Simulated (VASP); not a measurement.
Set up this calculation in VASP 6.6.1, as the native input.

| Property | Result |
| --- | --- |
| Task | dielectric tensor |
| Functional | r2SCAN |
| Potentials or basis | VASP PAW PBE potentials, release 64 (Sr_sv, Ti_sv, O) |
| Cutoff | 520 eV |
| k mesh | 6 × 6 × 6 |
| Occupations | gaussian, width 0.01 eV |
| Spin | no spin polarisation |
| Dipole correction | no |
| Further INCAR settings | ALGO = Normal; EDIFF = 1e-08 |

The structure of SrTiO3 lies in POSCAR:

```
SrTiO3
1.0
    3.9068515088      0.0000000000      0.0000000000
    0.0000000000      3.9068515088      0.0000000000
    0.0000000000      0.0000000000      3.9068515088
Sr Ti O
1 1 3
Direct
    0.0000000000      0.0000000000      0.0000000000
    0.5000000000      0.5000000000      0.5000000000
    0.5000000000      0.5000000000      0.0000000000
    0.5000000000      0.0000000000      0.5000000000
    0.0000000000      0.5000000000      0.5000000000
```

These files were run (other wordings do the same):

INCAR

```
PREC = Accurate
ENCUT = 520
EDIFF = 1E-8
ISMEAR = 0
SIGMA = 0.01
LREAL = False
LASPH = True
NELM = 80
ALGO = Normal
ISIF = 2
LWAVE = False
LCHARG = False
METAGGA = R2SCAN
LMIXTAU = True
LCALCEPS = True
```

KPOINTS

```
Automatic mesh
0
Gamma
  6 6 6
```

Potentials or basis: VASP PAW PBE potentials, release 64 (Sr_sv, Ti_sv, O).

The run is started by

```sh
$ cat potpaw_PBE.64/Sr_sv/POTCAR potpaw_PBE.64/Ti_sv/POTCAR potpaw_PBE.64/O/POTCAR > POTCAR
$ mpirun -np 1 vasp_std > vasp.out
```

It gave:

* Band gap on the k mesh: 2.27 eV (least direct gap 2.66 eV)
* Electronic dielectric tensor (diagonal): 5.59
* Born charges (mean of the diagonal): Sr +2.50; Ti +7.09; O -3.20 e

Run time: 58 min on 1 thread of Intel Xeon 8259CL (shared host), peak memory 0.39 GiB.

A second look at the settings:

The output of the VASP run above holds a warning:

```
One or more components of EFIELD_PEAD are too large for comfort. In
all probability, you are too near to the onset of Zener tunneling.
Possible SOLUTIONS:
) Choose a smaller electric field.
) Use a less dense grid of k-points.
```

The finite field is too strong for this gap and k mesh. Near the onset of Zener tunnelling the polarised state is no longer stable, and the response needn't be linear. A weaker field also needs a tight EDIFF, as the signal shrinks with it.

The run was repeated with this line in the INCAR, all else as before:

```
EFIELD_PEAD = 0.002 0.002 0.002
```

The warning no longer appears.

|  | first run | second run |
| --- | --- | --- |
| electronic dielectric constant, mean of the diagonal | 5.59 | 5.50 |
| largest Born charge in size, mean of the diagonal (e) | 7.09 | 6.89 |

With the change the largest Born charge falls by 0.20 e and the dielectric constant falls by 0.09 (1.6 %). The weaker field's signal is nearer the noise of the electronic convergence, so the difference is a guide to the uncertainty rather than a correction.

Both runs used VASP 6.6.1, the later one in a build with local bug fixes that don't change this comparison. The second took 29 min on one core of an Intel Xeon Platinum 8259CL, on a shared host.
